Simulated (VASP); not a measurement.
PbO: G0W0 quasiparticle levels with PBE

The system is PbO.

```
Pb O
1.0
     0.00000    2.79878    2.79878
     2.79878    0.00000    2.79878
     2.79878    2.79878    0.00000
Pb O
1 1
Direct
  0.00000 0.00000 0.00000
  0.25000 0.25000 0.25000
```

```
Program                         : VASP 6.6.1
Task                            : G0W0 quasiparticle levels
Functional                      : PBE
Potentials or basis             : VASP PAW PBE potentials, release 64 (Pb_d_GW, O_GW)
Cutoff                          : 500 eV
k mesh                          : 2 × 2 × 2
Occupations                     : gaussian, width 0.01 eV
Spin                            : no spin polarisation
Dipole correction               : no
GW scheme                       : G0W0
GW iterations                   : 1
Cutoff of the response function : 100
Frequency points                : 48
Empty bands                     : 114
Further INCAR settings          : ALGO = EVGW0; EDIFF = 1e-08; NBANDS = 125
```

- Band gap on the k mesh, mean-field level: 0.67 eV, direct
- Quasiparticle gap: 1.61 eV
- Least direct quasiparticle gap: 1.61 eV

Mean-field levels at points of the mesh, in eV from the valence-band top:
```
           k point  band 8  band 9  band 10  band 11  band 12  band 13  band 14  band 15
(0.00, 0.00, 0.00)   -6.66   -2.10    -2.10    -2.10     5.46     5.46     5.46     8.34
(0.50, 0.00, 0.00)   -7.69   -2.57    -2.57    -2.04     2.63     5.67     5.67     8.97
(0.50, 0.50, 0.00)   -7.68   -3.34    -3.34     0.00     0.67     6.07     6.07     6.48
```

Run time: 60 s on 1 thread of Intel Xeon 8259CL, with other jobs on the host, peak memory 0.28 GiB.

Caveat: the k points lie up to 0.97 Å⁻¹ apart; screening cutoff and mesh are small and nothing is extrapolated, so the quasiparticle values aren't converged; spin-orbit coupling is left out, which moves the levels of the heavy elements. A k mesh can miss the band edges.

Refining the calculation:

The output of the VASP run above holds a warning:

```
Automatic setting of frequency mesh for GW failed. Frequency mesh
properly not suitable for determining QP energies. Consider
increasing number of kpoints.
```

The frequency grid, with NOMEGA = 48 and OMEGAMAX left to VASP, is too coarse for a Kohn–Sham gap of 0.67 eV. The warning speaks of k-points, but it appears when OMEGAMAX/NOMEGA is more than about half the Kohn–Sham gap, and a denser frequency grid ends it on the same k mesh.

The run was repeated with these lines in the INCAR, all else as before:

```
NOMEGA = 112
OMEGAMAX = 30
```

The warning no longer appears. A third run, with NOMEGA = 208, tests whether that is enough.

|  | first run | second run | third run |
| --- | --- | --- | --- |
| quasiparticle gap (eV) | 1.61 | 0.37 | 0.33 |

The coarse grid made the gap 1.24 eV wider than the second run's. Refining further moves it by only 0.04 eV, so about 0.33 eV is the value to keep from these settings. The k mesh, the bands and the response cutoff are unchanged, so this says nothing about their convergence.

All runs used VASP 6.6.1, the later ones in a build with local bug fixes that don't change this comparison. The second took 27 s on one core of an Intel Xeon 6975P-C, on a shared host.

Launch command:

```sh
cat potpaw_PBE.64/Pb_d_GW/POTCAR potpaw_PBE.64/O_GW/POTCAR > POTCAR
cp INCAR.step1 INCAR
mpirun -np 1 vasp_std > vasp.out
cp INCAR.step2 INCAR
mpirun -np 1 vasp_std > vasp.out
cp INCAR.step3 INCAR
mpirun -np 1 vasp_std > vasp.out
```
